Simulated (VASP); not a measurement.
# Vibrations of KTaO3 at several levels of theory, part 4 of 4

How much do the zone-centre frequencies of KTaO3 depend on the functional? The starting structure is a measured crystal structure from the Crystallography Open Database.

VASP 6.6.1.

Results so far: LDA T1u (3) 556.7 cm⁻¹; LDA at the measured cell T1u (3) 526.3 cm⁻¹; PBEsol T1u (3) 532.7 cm⁻¹; PBE T1u (3) 505.6 cm⁻¹; PBEsol + D3(BJ) T1u (3) 554.1 cm⁻¹; r2SCAN T1u (3) 533.4 cm⁻¹.

**8. Modes with r2SCAN + rVV10**

Level of this step: r2SCAN with rVV10; plane waves and PAW (Ta_pv, K_sv, O) (VASP).

rVV10 adds a nonlocal correlation energy for dispersion. The cell comes from a relaxation at this level, not shown (63.42 Å³).

Contents of INCAR:

```
SYSTEM = KTaO3
PREC = Accurate
ENCUT = 520
EDIFF = 1E-08
NELM = 100
ISMEAR = 0
SIGMA = 0.03
LREAL = .FALSE.
ALGO = Normal
METAGGA = R2SCAN
LUSE_VDW = .TRUE.
IVDW_NL = 2
BPARAM = 11.95
CPARAM = 0.0093
LASPH = .TRUE.
NBANDS = 25
LORBIT = 11
LWAVE = .FALSE.
LCHARG = .FALSE.
KPAR = 4
IBRION = 6
NFREE = 2
POTIM = 0.015
NSW = 1
ISIF = 2
```

Contents of POSCAR:

```
KTaO3
1.0
    3.9879776878      0.0000000000      0.0000000000
    0.0000000000      3.9879776878      0.0000000000
    0.0000000000      0.0000000000      3.9879776878
Ta K O
1 1 3
Direct
    0.0000000000      0.0000000000      0.0000000000
    0.5000000000      0.5000000000      0.5000000000
    0.0000000000      0.0000000000      0.5000000000
    0.0000000000      0.5000000000      0.0000000000
    0.5000000000      0.0000000000      0.0000000000
```

Contents of KPOINTS:

```
Automatic mesh
0
Gamma
6 6 6
0 0 0
```

The projector-augmented-wave data sets are Ta_pv, K_sv and O (PBE family, release 64).

Started as:

```console
$ mpirun -np 4 vasp_std
```

Log:

```text
[banner, memory and clock lines left out]
running    4 mpi-ranks, on    1 nodes
[...]
|                                                                             |
|               ----> ADVICE to this user running VASP <----                  |
|                                                                             |
|     You have switched on vdW-DFT.                                           |
|     This routine was written and supplied by Jiri Klimes. We recommend      |
|     that you carefully read and cite the following publications:            |
|       J. Klimes, D.R. Bowler, A. Michelides                                 |
|          J. Phys.: Cond Matt. 22 022201 (2010)                              |
|       J. Klimes, D.R. Bowler, A. Michelides                                 |
|          Phys. Rev. B. 83, 195131 (2011)                                    |
|     and references therein.                                                 |
|                                                                             |

[...]
Total rVV10 correction in eV:      0.9590324    39.3928220
DAV:  16    -0.862012191101E+02   -0.86302E-08   -0.89104E-09   990   0.851E-04
Total rVV10 correction in eV:      0.9590342    39.3928220
Total rVV10 correction in eV:      0.9590342    39.3928220
Total rVV10 correction in eV:      0.9590342    39.3928220
Total rVV10 correction in eV:      0.9590342    39.3928220
Total rVV10 correction in eV:      0.9590327    39.3928220
Total rVV10 correction in eV:      0.9590327    39.3928220
Total rVV10 correction in eV:      0.9590327    39.3928220
Total rVV10 correction in eV:      0.9590327    39.3928220
   1 F= -.86201219E+02 E0= -.86201219E+02  d E =-.725522E-23
[... from here on, the cycles between the ionic steps are left out ...]
   2 F= -.86200978E+02 E0= -.86200978E+02  d E =-.569627E-22
   3 F= -.86200978E+02 E0= -.86200978E+02  d E =-.311496E-18
   4 F= -.86200705E+02 E0= -.86200705E+02  d E =-.633291E-36
   5 F= -.86200705E+02 E0= -.86200705E+02  d E =-.918364E-24
   6 F= -.86200662E+02 E0= -.86200662E+02  d E =-.587048E-20
   7 F= -.86200662E+02 E0= -.86200662E+02  d E =-.277259E-19
   8 F= -.86199872E+02 E0= -.86199872E+02  d E =-.137004E-19
   9 F= -.86199872E+02 E0= -.86199872E+02  d E =-.137549E-19
 Finite differences progress:
  Degree of freedom:   4/  4
  Displacement:        2/  2
  Total:               8/  8
```

Elapsed: 7.4 min, on 4 MPI ranks of AMD EPYC 9R14 (Zen 4), shared host; peak memory 1.4 GiB; 29 min of CPU time.

OUTCAR, selected parts (step 8):

```text
  Total        0.0082682      0.0082682      0.0328724      0.0000000      0.0000000     -0.0000000
  in kB        0.2088644      0.2088644      0.8303943      0.0000000      0.0000000     -0.0000000
  external PRESSURE =       0.4160410 kB  Pullay stress =       0.0000000 kB

 POSITION                                       TOTAL-FORCE (eV/Angst)
 -----------------------------------------------------------------------------------
      0.00000      0.00000      0.00000        -0.000000      0.000000     -0.007604
      1.99399      1.99399      1.99399         0.000000      0.000000     -0.010982
      0.00000      0.00000      1.97899         0.000000      0.000000      0.182661
      0.00000      1.99399      0.00000        -0.000000      0.000000     -0.082037
      1.99399      0.00000      0.00000         0.000000      0.000000     -0.082037
 -----------------------------------------------------------------------------------
    total drift:                               -0.000001     -0.000000     -0.003751

  FREE ENERGIE OF THE ION-ELECTRON SYSTEM (eV)
  ---------------------------------------------------
  free  energy   TOTEN  =       -86.1998720148 eV

  energy  without entropy=      -86.1998720148  energy(sigma->0) =      -86.19987201

[... 1 part as in an earlier step ...]

[... 2 further parts left out ...]
[key lines of the parts left out:]
E-fermi :   1.5930
```

With r2SCAN + rVV10 the modes are T1u (3) 543.9, T2u 270.3, T1u (2) 196.8, T1u (1) 79.0 cm⁻¹; the largest shift is +26.8 cm⁻¹, in T2u, from LDA.

**9. The runs compared**

```tsv
run	T1u (3)	T2u	T1u (2)	T1u (1)	imaginary modes, each partner counted	method	core minutes
LDA	556.7	243.5	181.9	101.7	0	perturbation theory	16.0
LDA at the measured cell	526.3	251.5	173.3	59.3	0	perturbation theory	18.6
PBEsol	532.7	254.4	181.4	75.2	0	perturbation theory	16.9
PBE	505.6	263.2	179.6	-68.4	3	perturbation theory	19.0
PBEsol + D3(BJ)	554.1	249.6	187.2	103.2	0	finite displacements	4.4
r2SCAN	533.4	273.0	193.2	47.6	0	finite displacements	18.9
r2SCAN + rVV10	543.9	270.3	196.8	79.0	0	finite displacements	29.4
```

Modes are in cm⁻¹, degenerate ones as one, matched between runs by symmetry and order. A number in brackets counts the listed modes of one symmetry from the lowest. The symmetry labels come from an automatic analysis and can be wrong where levels nearly coincide. Core minutes are wall time times ranks of the run shown, on a shared host.

**10. Outcome**

```yaml
t1u_3_lda: 556.7 cm⁻¹
t1u_1_lda: 101.7 cm⁻¹
t1u_3_lda_at_the_measured_cell: 526.3 cm⁻¹
t1u_1_lda_at_the_measured_cell: 59.3 cm⁻¹
t1u_3_pbesol: 532.7 cm⁻¹
t1u_1_pbesol: 75.2 cm⁻¹
t1u_3_pbe: 505.6 cm⁻¹
t1u_1_pbe: -68.4 cm⁻¹
t1u_3_pbesol_d3_bj: 554.1 cm⁻¹
t1u_1_pbesol_d3_bj: 103.2 cm⁻¹
t1u_3_r2scan: 533.4 cm⁻¹
t1u_1_r2scan: 47.6 cm⁻¹
t1u_3_r2scan_rvv10: 543.9 cm⁻¹
t1u_1_r2scan_rvv10: 79.0 cm⁻¹
```

What this shows: Among the runs matched mode by mode, on the cells relaxed at each level, the T1u (3) mode of KTaO3, the highest of the listed ones in the run with LDA, lies between 506 cm⁻¹ (PBE) and 557 cm⁻¹ (LDA). Among the runs matched mode by mode, on the cells relaxed at each level, the T1u (1) mode of KTaO3, the lowest of the listed ones in the run with LDA, lies between -68.4 cm⁻¹ (PBE) and 103 cm⁻¹ (PBEsol + D3(BJ)). Taking the measured cell, +2.2 % in volume, instead of the one relaxed with LDA moves T1u (1) by -42.4 cm⁻¹. Imaginary modes appear with PBE; there the symmetric structure may be unstable, or the settings too coarse. Some levels use perturbation theory and the others finite displacements, so their times can't be compared. LASPH is on in some of these runs and off in others, which adds a little to the differences. The dielectric constants and Born charges in the logs aren't compared here; at a small gap they can be far off, and in a run without a gap they mean nothing. The mesh isn't converged: on an 8×8×8 mesh, in a run told elsewhere, T1u (1) with LDA is 108.9 cm⁻¹ in place of 101.7. Spin-orbit coupling is left out, which can matter with elements this heavy. The translations, which should lie at zero, come out at up to 2.6 cm⁻¹ with r2SCAN and 2.4 cm⁻¹ with r2SCAN + rVV10; the modes of such a run are uncertain by as much or more. The frequencies are harmonic, and the splitting of polar modes by their long-range field is left out. Further runs on this material are not shown.

**Rerun: too coarse a k mesh for the modes**

The main run discussed here is from an earlier part, so its input isn't shown above.

The reference modes, of the phonon run of KTaO3 at LDA with ENCUT = 520, a 6×6×6 mesh, EDIFF = 1e-08 and a volume of 12.42 Å³ an atom, come from a 6×6×6 mesh. Force constants can need a much denser mesh than the energy does, above all for a soft mode, which is a small difference of large terms, or where a displacement moves states near the Fermi level. VASP doesn't warn of that.

Below, "first run" is the phonon run of KTaO3 at LDA with ENCUT = 520, a 6×6×6 mesh, EDIFF = 1e-08 and a volume of 12.42 Å³ an atom, whose input and log are not printed here. The reruns have denser meshes, and leave the response to a field out to save time. Changes from the first run's INCAR to the rerun's:

```diff
-KPAR = 4
+KPAR = 2
-LEPSILON = .TRUE.
```

The rerun's KPOINTS:

```
Automatic mesh
0
Gamma
14 14 14
0 0 0
```

KPAR sets how the ranks divide the work, and VASP may round the number of bands up to suit it. The runs side by side (optical modes are numbered from each first run's own lowest and followed by their patterns; imaginary ones are negative):

| run | k mesh | optical mode 1 (cm⁻¹) | optical mode 4 (cm⁻¹) | optical mode 7 (cm⁻¹) | wall time |
| --- | --- | --- | --- | --- | --- |
| first run | 6×6×6 | 101.7 | 181.9 | 243.5 | 4 min on 4 ranks |
| the same again | 6×6×6 | 101.7 | 181.8 | 243.5 | 4.8 min on 4 ranks |
| test | 8×8×8 | 108.9 | 182.2 | 245.8 | 3.4 min on 4 ranks |
| test | 10×10×10 | 109.7 | 182.5 | 246.0 | 7.3 min on 4 ranks |
| rerun | 14×14×14 | 109.7 | 182.2 | 246.1 | 7.8 min on 8 ranks |

The last three rows agree within 0.8 cm⁻¹, so the tabulated values have converged to about that. The first run was on 4 MPI ranks of AMD EPYC 9R14 (Zen 4), shared host. The later ones used another build of VASP 6.6.1, on AMD EPYC (Zen 3 and Zen 4) in virtual machines on shared hosts, so their times compare only roughly.

The following had the same fault, and got the rerun's setting too:

| run | quantity | first | rerun | wall time of the rerun |
| --- | --- | --- | --- | --- |
| r2SCAN with rVV10 phonon run (step 8) | optical mode 1 (cm⁻¹) | 79.0 | 85.9 | 28 min on 16 ranks |

Optical mode 1 goes from 101.7 to 109.7 cm⁻¹ (+7.9 %). The rerun replaces the reference's values. Runs above that weren't repeated still carry their own mesh's error, and shouldn't be taken as converged.

[Lines on the potential files, build, host, timing and source positions are cut from VASP's logs without a mark.]

[Logs are printed without paths, hosts, clocks, repeated set-up lines and the standing remarks that a program may print on its own settings, such as how far it seeks lower states.]

[Hosts, paths, dates, database ids (printed as entryN), source tags and the programs' standing remarks are cut or masked in the printed files.]
